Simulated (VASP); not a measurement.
# A VASP study of VSe2 (r2SCAN): structure first, properties next, part 4 of 6

How well does r2SCAN reproduce what experiment finds for VSe2? The cell is relaxed first, and properties follow on it. The start is a cell from a database of measured crystal structures.

VASP 6.6.1, plane waves and PAW; the level of theory is named at each step.

Still holding for the runs below: The cell holds one magnetic atom, so no antiferromagnetic order fits into it. Spin-orbit coupling is off here; it would split degenerate levels.

So far, moment of the cell, from the last line of the log (μB): step 2 (full relaxation (r2SCAN)) 1.06; step 5 (band structure (r2SCAN)) 1.06; step 6 (total and projected DOS (r2SCAN)) 1.05.

The database entry behind the starting cell differs from later determinations by our own check (c about 0.5 % long), so it need not match the best structure at ambient conditions.

## 7. Vibrations at Γ (r2SCAN)

Level of this step: r2SCAN, spin-polarised from a ferromagnetic start; plane waves and PAW (V_sv, Se) (VASP).

Zone-centre modes test whether the atoms sit at a minimum within this cell. IBRION = 6 takes the force constants from differences of forces between displaced cells, so the forces must be tight.

The input, INCAR:

```
SYSTEM = VSe2
PREC = Accurate
ENCUT = 400
EDIFF = 1E-08
NELM = 100
ISMEAR = 1
SIGMA = 0.2
LREAL = .FALSE.
ALGO = Normal
METAGGA = R2SCAN
LASPH = .TRUE.
NBANDS = 20
ISPIN = 2
MAGMOM = 1.33 -0.149 -0.149
LMAXMIX = 4
LORBIT = 11
LWAVE = .FALSE.
LCHARG = .FALSE.
KPAR = 2
IBRION = 6
NFREE = 2
POTIM = 0.015
ISIF = 2
NSW = 1
```

The input, POSCAR:

```
VSe2
1.0
    3.4177643845      0.0000000000      0.0000000000
   -1.7088821922      2.9598707811      0.0000000000
    0.0000000000      0.0000000000      6.3109671920
V Se
1 2
Direct
    0.0000000000      0.0000000000      0.0000000000
    0.3333333333      0.6666666667      0.2425331786
    0.6666666667      0.3333333333      0.7574668214
```

The input, KPOINTS:

```
Automatic mesh
0
Gamma
13 13 6
0 0 0
```

Potentials, in the order of the species: V_sv and Se (PBE family, release 64).

The run is started by

```bash
> mpirun -np 2 vasp_std
```

Output:

```text
[... set-up lines as in an earlier step ...]
 entering main loop
       N       E                     dE             d eps       ncg     rms          rms(c)
DAV:   1     0.136078599969E+03    0.13608E+03   -0.10768E+04  9624   0.986E+02
DAV:   2    -0.440541497563E+02   -0.18013E+03   -0.17490E+03  9784   0.294E+02
DAV:   3    -0.534853284140E+02   -0.94312E+01   -0.93193E+01 10608   0.653E+01
DAV:   4    -0.535953514382E+02   -0.11002E+00   -0.10992E+00 10140   0.739E+00
[...]
DAV:  27    -0.452759045211E+02    0.20192E-07   -0.28185E-10  4680   0.977E-05    0.161E-05
DAV:  28    -0.452759045405E+02   -0.19445E-07   -0.74502E-11  4676   0.466E-05    0.121E-05
DAV:  29    -0.452759045430E+02   -0.24479E-08   -0.38174E-11  4664   0.310E-05
   1 F= -.45275905E+02 E0= -.45276461E+02  d E =0.166958E-02  mag=     1.0741
[... from here on, the cycles between the ionic steps are left out ...]
   2 F= -.45275521E+02 E0= -.45276080E+02  d E =0.167742E-02  mag=     1.0739
   3 F= -.45275520E+02 E0= -.45276083E+02  d E =0.168706E-02  mag=     1.0740
   4 F= -.45274203E+02 E0= -.45274768E+02  d E =0.169521E-02  mag=     1.0742
   5 F= -.45274203E+02 E0= -.45274768E+02  d E =0.169490E-02  mag=     1.0742
   6 F= -.45275717E+02 E0= -.45276386E+02  d E =0.200769E-02  mag=     1.0760
[...]
|     The electronic self-consistency was not achieved in the given           |
   7 F= -.45275296E+02 E0= -.45275929E+02  d E =0.189699E-02  mag=     1.0751
   8 F= -.45275105E+02 E0= -.45275603E+02  d E =0.149662E-02  mag=     1.0763
   9 F= -.45274586E+02 E0= -.45275226E+02  d E =0.191837E-02  mag=     1.0718
 Finite differences progress:
  Degree of freedom:   4/  4
  Displacement:        2/  2
  Total:               8/  8
```

It took 2 h on 2 MPI ranks of Intel Xeon 6975P-C (Granite Rapids), shared host; peak memory 2.3 GiB.

From OUTCAR (step 7):

```text
 spin component 1
 k-point     1 :       0.0000    0.0000    0.0000
  band No.  band energies     occupation
    ...
      9       1.7890      1.00000
     10       3.6167      1.00000
     11       3.6167      1.00000
     12       4.0009      1.00028
     13       4.0862      1.00203
     14       5.3028     -0.00000
     15       5.3028     -0.00000
     16       7.7953     -0.00000
     17       7.7953     -0.00000
     18      11.0668      0.00000
    ...

 k-point     2 :       0.0769    0.0000    0.0000
  band No.  band energies     occupation
    ...
      9       1.8152      1.00000
     10       3.4135      1.00000
     11       3.5021      1.00000
     12       3.9404      1.00005
     13       4.1612      1.00812
     14       5.0942     -0.00052
     15       5.3335     -0.00000
     16       7.4685     -0.00000
     17       7.7323     -0.00000
     18      11.3933      0.00000
    ...

  Total        0.1468191      0.1468191      0.2839082      0.0000000     -0.0000000     -0.0000000
  in kB        3.6845322      3.6845322      7.1248839      0.0000000     -0.0000000     -0.0000000
  external PRESSURE =       4.8313161 kB  Pullay stress =       0.0000000 kB

 POSITION                                       TOTAL-FORCE (eV/Angst)
 -----------------------------------------------------------------------------------
      0.00000      0.00000      0.00000        -0.000000     -0.000000     -0.106290
     -0.00000      1.97325      1.51562        -0.000000      0.000000      0.159127
      1.70888      0.98662      4.78035         0.000000     -0.000000     -0.052836
 -----------------------------------------------------------------------------------
    total drift:                               -0.000000      0.000000     -0.000119

  FREE ENERGIE OF THE ION-ELECTRON SYSTEM (eV)
  ---------------------------------------------------
  free  energy   TOTEN  =       -45.2745864564 eV

  energy  without entropy=      -45.2765048309  energy(sigma->0) =      -45.27522591

 Eigenvectors and eigenvalues of the dynamical matrix
 ----------------------------------------------------

   1 f  =    9.595461 THz    60.290062 2PiTHz  320.070141 cm-1    39.683622 meV
             X         Y         Z           dx          dy          dz
      0.000000  0.000000  0.000000     0.000000   -0.000000   -0.874275
     -0.000000  1.973247  1.530619     0.000000   -0.000000    0.343252
      1.708882  0.986624  4.780348    -0.000000    0.000000    0.343252

   2 f  =    6.047404 THz    37.996959 2PiTHz  201.719677 cm-1    25.010041 meV
             X         Y         Z           dx          dy          dz
      0.000000  0.000000  0.000000     0.000000   -0.000000    0.000000
     -0.000000  1.973247  1.530619     0.000000   -0.000000    0.707107
      1.708882  0.986624  4.780348    -0.000000    0.000000   -0.707107

[...]
1.708882  0.986624  4.780348     0.294222    0.176472   -0.000000

   4 f  =    4.668701 THz    29.334316 2PiTHz  155.731115 cm-1    19.308189 meV
             X         Y         Z           dx          dy          dz
      0.000000  0.000000  0.000000    -0.449763    0.749864    0.000000
     -0.000000  1.973247  1.530619     0.176472   -0.294222    0.000000
      1.708882  0.986624  4.780348     0.176472   -0.294222    0.000000

   5 f  =    4.174613 THz    26.229866 2PiTHz  139.250097 cm-1    17.264804 meV
             X         Y         Z           dx          dy          dz
      0.000000  0.000000  0.000000     0.000000    0.000000   -0.000000
     -0.000000  1.973247  1.530619    -0.606396   -0.363708   -0.000000
      1.708882  0.986624  4.780348     0.606396    0.363708   -0.000000

   6 f  =    4.174613 THz    26.229866 2PiTHz  139.250097 cm-1    17.264804 meV
             X         Y         Z           dx          dy          dz
      0.000000  0.000000  0.000000    -0.000000    0.000000   -0.000000
     -0.000000  1.973247  1.530619     0.363708   -0.606396   -0.000000
      1.708882  0.986624  4.780348    -0.363708    0.606396   -0.000000

   7 f/i=    0.046384 THz     0.291440 2PiTHz    1.547206 cm-1     0.191829 meV
             X         Y         Z           dx          dy          dz
      0.000000  0.000000  0.000000    -0.258287    0.410737   -0.000000
     -0.000000  1.973247  1.530619    -0.329140    0.523410   -0.000000
      1.708882  0.986624  4.780348    -0.329140    0.523410   -0.000000

   8 f/i=    0.046384 THz     0.291440 2PiTHz    1.547206 cm-1     0.191829 meV
             X         Y         Z           dx          dy          dz
      0.000000  0.000000  0.000000    -0.410737   -0.258287    0.000000
     -0.000000  1.973247  1.530619    -0.523410   -0.329140    0.000000
      1.708882  0.986624  4.780348    -0.523410   -0.329140    0.000000

   9 f/i=    0.092772 THz     0.582906 2PiTHz    3.094554 cm-1     0.383676 meV
             X         Y         Z           dx          dy          dz
      0.000000  0.000000  0.000000    -0.000000   -0.000000   -0.485432
     -0.000000  1.973247  1.530619    -0.000000   -0.000000   -0.618206
      1.708882  0.986624  4.780348    -0.000000   -0.000000   -0.618206

 ELASTIC MODULI CONTR FROM IONIC RELAXATION (kBar)
 Direction    XX          YY          ZZ          XY          YZ          ZX
 --------------------------------------------------------------------------------
 XX        -226.5067   -213.2688   -499.0156     -0.0000     65.8960      0.0000
 YY        -213.2688   -226.5067   -499.0156     -0.0000    -65.8960     -0.0000
 ZZ        -499.0156   -499.0156  -1132.4714     -0.0000      0.0000      0.0000
 XY          -0.0000     -0.0000     -0.0000     -6.6190     -0.0000     65.8935
 YZ          65.8960    -65.8960      0.0000     -0.0000   -656.0361     -0.0000
 ZX           0.0000     -0.0000      0.0000     65.8935     -0.0000   -655.9847
 --------------------------------------------------------------------------------

 magnetization (x)
# of ion       s       p       d       tot
------------------------------------------
    1        0.023   0.010   1.296   1.329
    2       -0.002  -0.150   0.007  -0.144
    3       -0.002  -0.150   0.007  -0.144
--------------------------------------------------
tot          0.020  -0.290   1.311   1.040

[... 6 parts as in an earlier step ...]

[... 18 further parts left out ...]
[key lines of the parts left out:]
E-fermi :   4.5602
```

CONTCAR:

```
VSe2
   1.00000000000000
     3.4177643844999999    0.0000000000000000    0.0000000000000000
    -1.7088821921999999    2.9598707810999998    0.0000000000000000
     0.0000000000000000    0.0000000000000000    6.3109671919999997
  V               Se
     1     2
Direct
     0.0000000000000000    0.0000000000000000    0.0000000000000000
     0.3333333332999970    0.6666666667000030    0.2401563638355336
     0.6666666667000030    0.3333333332999970    0.7574668214000013
```

EDIFF was not reached within NELM cycles, so the run counts as unconverged.

## 8. Independent-particle dielectric function (r2SCAN)

LOPTICS sums transitions from filled to empty bands. NBANDS is raised for it.

The input, INCAR:

```
SYSTEM = VSe2
PREC = Accurate
ENCUT = 400
EDIFF = 1E-06
NELM = 100
ISMEAR = 0
SIGMA = 0.05
LREAL = .FALSE.
ALGO = Normal
METAGGA = R2SCAN
LASPH = .TRUE.
NBANDS = 36
ISPIN = 2
MAGMOM = 1.33 -0.149 -0.149
LMAXMIX = 4
LORBIT = 11
LWAVE = .FALSE.
LCHARG = .FALSE.
KPAR = 2
LOPTICS = .TRUE.
NEDOS = 1500
CSHIFT = 0.1
```

POSCAR is that of step 7.

The input, KPOINTS:

```
Automatic mesh
0
Gamma
11 11 5
0 0 0
```

The run is started by

```bash
> mpirun -np 2 vasp_std
```

Output:

```text
[... set-up lines as in an earlier step ...]
 entering main loop
       N       E                     dE             d eps       ncg     rms          rms(c)
DAV:   1     0.156095121198E+03    0.15610E+03   -0.94721E+03  9968   0.546E+02
DAV:   2    -0.444640845249E+02   -0.20056E+03   -0.19006E+03 11060   0.196E+02
DAV:   3    -0.535402746923E+02   -0.90762E+01   -0.89806E+01 11772   0.436E+01
[... 16 lines left out ...]
DAV:  20    -0.452765497121E+02    0.52244E-05   -0.50381E-05 10516   0.178E-02    0.545E-03
DAV:  21    -0.452765530278E+02   -0.33157E-05   -0.89462E-06 10076   0.733E-03    0.380E-03
DAV:  22    -0.452765559006E+02   -0.28728E-05   -0.19482E-06  5152   0.379E-03    0.193E-03
DAV:  23    -0.452765572836E+02   -0.13829E-05   -0.39149E-07  5120   0.236E-03    0.531E-04
DAV:  24    -0.452765587477E+02   -0.14641E-05   -0.84050E-08  5072   0.123E-03    0.293E-04
DAV:  25    -0.452765589663E+02   -0.21854E-06   -0.14186E-08  5076   0.423E-04
   1 F= -.45276559E+02 E0= -.45275553E+02  d E =-.201254E-02  mag=     1.0603
 optical routines
 imaginary and real dielectric function
 direction            1
 direction            2
 direction            3
```

It took 3.2 min on 2 MPI ranks; peak memory 0.88 GiB; 6.4 min of CPU time.

From OUTCAR (step 8):

```text
   k-points           NKPTS =     68   k-points in BZ     NKDIM =     68   number of bands    NBANDS=     36

   NELECT =      25.0000    total number of electrons

 E-fermi :   4.5612

 spin component 1
 k-point     1 :       0.0000    0.0000    0.0000
  band No.  band energies     occupation
    ...
      9       1.8178      1.00000
     10       3.6465      1.00000
     11       3.6466      1.00000
     12       3.9696      1.00000
     13       4.0784      1.00000
     14       5.3190      0.00000
     15       5.3190      0.00000
     16       7.7676      0.00000
     17       7.7676      0.00000
     18      11.0488      0.00000
    ...

 k-point     2 :       0.0909    0.0000    0.0000
  band No.  band energies     occupation
    ...
      9       1.8539      1.00000
     10       3.3462      1.00000
     11       3.4918      1.00000
     12       3.8896      1.00000
     13       4.1768      1.00000
     14       5.0453      0.00000
     15       5.3541      0.00000
     16       7.3508      0.00000
     17       7.6865      0.00000
     18      11.4858      0.00000
    ...

  Total        0.0238568      0.0238568     -0.0147289      0.0000000     -0.0000000      0.0000000
  in kB        0.5987043      0.5987043     -0.3696317      0.0000000     -0.0000000      0.0000000
  external PRESSURE =       0.2759256 kB  Pullay stress =       0.0000000 kB

 POSITION                                       TOTAL-FORCE (eV/Angst)
 -----------------------------------------------------------------------------------
      0.00000      0.00000      0.00000         0.000000      0.000000      0.000000
     -0.00000      1.97325      1.53062        -0.000000      0.000000     -0.001612
      1.70888      0.98662      4.78035         0.000000     -0.000000      0.001612
 -----------------------------------------------------------------------------------
    total drift:                               -0.000000     -0.000000      0.000000

  FREE ENERGIE OF THE ION-ELECTRON SYSTEM (eV)
  ---------------------------------------------------
  free  energy   TOTEN  =       -45.2765589663 eV

  energy  without entropy=      -45.2745464226  energy(sigma->0) =      -45.27555269

 plasma frequency squared (from intraband transitions) (eV^2)
  --------------------------------------------------------------------------------------
       4.908       0.000       0.000
       0.000       4.908       0.000
      -0.000       0.000       0.098

 magnetization (x)
# of ion       s       p       d       tot
------------------------------------------
    1        0.023   0.010   1.293   1.325
    2       -0.002  -0.153   0.007  -0.147
    3       -0.002  -0.153   0.007  -0.147
--------------------------------------------------
tot          0.019  -0.296   1.307   1.030

[... 7 parts as in an earlier step ...]

[... 14 further parts left out ...]
```

These are independent-particle spectra without excitons or local fields, and fine structure depends on the mesh and on CSHIFT. The intraband (Drude) part is not in this spectrum.

Numbers from this step:

```yaml
scf_cycles: 25
bands: 36
fermi_energy: 4.561 eV
pressure: 0.02759 GPa
moment_of_the_cell_from_the_last_line_of_the_log: 1.060 μB
```

The imaginary dielectric function has structure finer than the step of the table below, so its rows give means over 0.5 eV, whole bins alone (the curve runs from 0 to 25.0 eV). Peaks (eV: height): xx 0.30: 30.9, 1.20: 27.4, 3.68: 12.4; zz 0.83: 7.58, 4.43: 12.2, 9.08: 6.92.

Table of imaginary dielectric function by photon energy; means over each step:

| photon energy (eV) | xx | zz |
| --- | --- | --- |
| 0.5 | 22.6 | 4.47 |
| 1.0 | 19.9 | 5.09 |
| 1.5 | 21.8 | 3.87 |
| 2.0 | 15.4 | 5.14 |
| 2.5 | 9.42 | 5.85 |
| 3.0 | 8.52 | 7.24 |
| 3.5 | 11.3 | 9.17 |
| 4.0 | 10.7 | 9.49 |
| 4.5 | 8.79 | 11.3 |
| 5.0 | 7.08 | 7.98 |
| 5.5 | 5.40 | 5.64 |
| 6.0 | 3.59 | 5.08 |
| 6.5 | 2.45 | 4.40 |
| 7.0 | 1.91 | 3.35 |
| 7.5 | 2.05 | 3.47 |
| 8.0 | 2.29 | 3.69 |
| 8.5 | 3.10 | 4.64 |
| 9.0 | 3.80 | 6.28 |
| 9.5 | 4.56 | 5.93 |
| 10.0 | 4.77 | 5.16 |
| 10.5 | 4.96 | 4.03 |
| 11.0 | 4.40 | 4.25 |
| 11.5 | 3.52 | 4.56 |
| 12.0 | 2.95 | 3.74 |
| 12.5 | 2.85 | 2.78 |
| 13.0 | 2.69 | 2.45 |
| 13.5 | 2.16 | 2.25 |
| 14.0 | 1.77 | 1.94 |
| 14.5 | 1.55 | 1.48 |
| 15.0 | 1.42 | 1.15 |
| 15.5 | 1.18 | 1.12 |
| 16.0 | 1.06 | 0.845 |
| 16.5 | 0.881 | 0.813 |
| 17.0 | 0.651 | 0.633 |
| 17.5 | 0.587 | 0.550 |
| 18.0 | 0.542 | 0.507 |
| 18.5 | 0.477 | 0.509 |
| 19.0 | 0.391 | 0.446 |
| 19.5 | 0.351 | 0.375 |
| 20.0 | 0.300 | 0.325 |
| 20.5 | 0.307 | 0.263 |
| 21.0 | 0.278 | 0.267 |
| 21.5 | 0.258 | 0.218 |
| 22.0 | 0.225 | 0.225 |
| 22.5 | 0.195 | 0.212 |
| 23.0 | 0.178 | 0.198 |
| 23.5 | 0.166 | 0.180 |
| 24.0 | 0.173 | 0.192 |
| 24.5 | 0.150 | 0.149 |

Real dielectric function against photon energy:

| photon energy (eV) | xx | zz |
| --- | --- | --- |
| 0.0 | 54.8 | 16.7 |
| 0.5 | 21.6 | 13.5 |
| 1.0 | 24.4 | 8.65 |
| 1.5 | 9.30 | 10.9 |
| 2.0 | -0.741 | 10.3 |
| 2.5 | 2.05 | 9.23 |
| 3.0 | 5.08 | 10.4 |
| 3.5 | 4.43 | 7.15 |
| 4.0 | 0.790 | 6.55 |
| 4.5 | -1.32 | 2.54 |
| 5.0 | -1.82 | -0.501 |
| 5.5 | -2.31 | -0.238 |
| 6.0 | -1.99 | 1.05 |
| 6.5 | -0.805 | 0.685 |
| 7.0 | 0.326 | 1.18 |
| 7.5 | 1.43 | 1.93 |
| 8.0 | 1.74 | 2.71 |
| 8.5 | 2.50 | 3.42 |
| 9.0 | 2.46 | 2.15 |
| 9.5 | 2.06 | 0.450 |
| 10.0 | 1.03 | -0.960 |
| 10.5 | -0.139 | -0.696 |
| 11.0 | -0.729 | -0.116 |
| 11.5 | -1.25 | -0.838 |
| 12.0 | -0.982 | -1.58 |
| 12.5 | -0.972 | -2.00 |
| 13.0 | -1.09 | -1.31 |
| 13.5 | -1.43 | -1.51 |
| 14.0 | -1.09 | -1.48 |
| 14.5 | -1.20 | -1.52 |
| 15.0 | -1.01 | -1.27 |
| 15.5 | -1.00 | -0.949 |
| 16.0 | -0.806 | -0.954 |
| 16.5 | -0.848 | -0.712 |
| 17.0 | -0.722 | -0.710 |
| 17.5 | -0.543 | -0.594 |
| 18.0 | -0.400 | -0.395 |
| 18.5 | -0.369 | -0.353 |
| 19.0 | -0.273 | -0.315 |
| 19.5 | -0.190 | -0.242 |
| 20.0 | -0.0923 | -0.191 |
| 20.5 | -0.0477 | -0.0931 |
| 21.0 | 0.00913 | -0.0199 |
| 21.5 | 0.0621 | 0.0421 |
| 22.0 | 0.0970 | 0.130 |
| 22.5 | 0.158 | 0.131 |
| 23.0 | 0.197 | 0.182 |
| 23.5 | 0.247 | 0.206 |
| 24.0 | 0.266 | 0.262 |
| 24.5 | 0.306 | 0.264 |

## Going back to the run that failed

The phonon run in step 7 didn't reach self-consistency in the 100 steps that NELM allowed. Late in its longest cycle it stood at:

```text
DAV:  98    -0.452752698257E+02   -0.36897E-04   -0.10919E-05 42004   0.335E-02    0.185E-02
DAV:  99    -0.452752825970E+02   -0.12771E-04   -0.11154E-05 46484   0.170E-02    0.185E-02
DAV: 100    -0.452752964489E+02   -0.13852E-04   -0.34333E-05 52756   0.255E-02
```

VASP says so:

```text
 -----------------------------------------------------------------------------
|                                                                             |
|           W    W    AA    RRRRR   N    N  II  N    N   GGGG   !!!           |
|           W    W   A  A   R    R  NN   N  II  NN   N  G    G  !!!           |
|           W    W  A    A  R    R  N N  N  II  N N  N  G       !!!           |
|           W WW W  AAAAAA  RRRRR   N  N N  II  N  N N  G  GGG   !            |
|           WW  WW  A    A  R   R   N   NN  II  N   NN  G    G                |
|           W    W  A    A  R    R  N    N  II  N    N   GGGG   !!!           |
|                                                                             |
|     The electronic self-consistency was not achieved in the given           |
|     number of steps (NELM). The forces and other quantities evaluated       |
|     might not be reliable so examine the results carefully. If you find     |
|     spurious results, we suggest increasing NELM, if you were close to      |
|     convergence or switching to a different ALGO or adjusting the           |
|     density mixing parameters otherwise.                                    |
|                                                                             |
 -----------------------------------------------------------------------------
```

The first run and the new tries:

| run | outcome | wall time |
| --- | --- | --- |
| first run | not converged | 2 h |
| the same settings | not converged | 23 min |
| more electronic steps | not converged | 48 min |
| gentler mixing of the density and more electronic steps | not converged | 51 min |
| direct minimisation of the orbitals in place of density mixing and more electronic steps | converged | 35 min |

The first run was on 2 MPI ranks of Intel Xeon 6975P-C (Granite Rapids), shared host. The new runs used another build of VASP 6.6.1, on 32 MPI ranks of AMD EPYC (Zen 3) in a virtual machine, shared host. The input that worked differs from the first in these lines:

```diff
-NELM = 100
+NELM = 400
-ALGO = Normal
+ALGO = All
-KPAR = 2
+KPAR = 32
+ISEARCH = 1
```

KPAR shares the k points among the ranks. Started by `mpirun -np 32 vasp_std`, it ends with:

```text
SDA:  30    -0.452745865050E+02    0.46975E-09   -0.27490E-07  2240   0.687E-07   0.851E-07
 gam= 0.000 g(H,U,f)=  0.116E-07 0.520E-07 0.507E-08 ort(H,U,f) = 0.720E-08 0.718E-07 0.607E-08
 gam= 0.000 trial= 0.511  step=  0.1056 mean=  0.5105
  continued last = 0.151  step=  0.0390 harm=  0.0448 4th-ord=  0.0390
  continued last = 0.067  step=  0.0159 harm=  0.0213 4th-ord=  0.0159
  continued last = 0.030  step=  0.0090 harm=  0.0116 4th-ord=  0.0093 spline=  0.0090
  continued last = 0.013  step=  0.0035 harm=  0.0051 4th-ord=  0.0037 spline=  0.0035
  continued last = 0.006  step=  0.0008 harm=  0.0084 4th-ord=  0.0009 spline=  0.0008
  continued last = 0.003  step=  0.0030 harm= -0.0017 4th-ord=  0.0030 spline=  0.0026
  continued last = 0.004  step=  0.0022 harm=  0.0019 4th-ord=  0.0022 spline=  0.0026
  continued last = 0.002  step=  0.0018 harm=  0.0017 4th-ord=  0.0018 spline=  0.0017
  steps along line     -0.51054E-04   0.51054E-04   0.51054E+00   0.15127E+00   0.67232E-01   0.29881E-01   0.13280E-01   0.59024E-02   0.26233E-02   0.39349E-02   0.17489E-02
  energies along line   0.35059E-11  -0.35059E-11   0.49699E-07   0.71523E-08   0.26839E-08   0.58299E-09   0.28012E-09   0.41109E-09  -0.31969E-09   0.26375E-10  -0.45929E-09
 final diagonalization occupied
```

Among its results: highest mode 320.1 cm⁻¹. A cycle that is hard to converge can have several self-consistent states close together, and this doesn't show that it found the lowest.

(Continued in part 5 of 6.)

[Lines on the potential files, build, host, timing and source positions are cut from VASP's logs without a mark.]

[Logs are printed without paths, hosts, clocks, repeated set-up lines and the standing remarks that a program may print on its own settings, such as how far it seeks lower states.]

[Hosts, paths, dates, database ids (printed as entryN), source tags and the programs' standing remarks are cut or masked in the printed files.]

[A measured line is paired with the nearest computed mode of its activity, which favours agreement.]

[In band tables of VASP the shares of atoms and orbitals are scaled to a sum of 1 inside the atoms' spheres.]
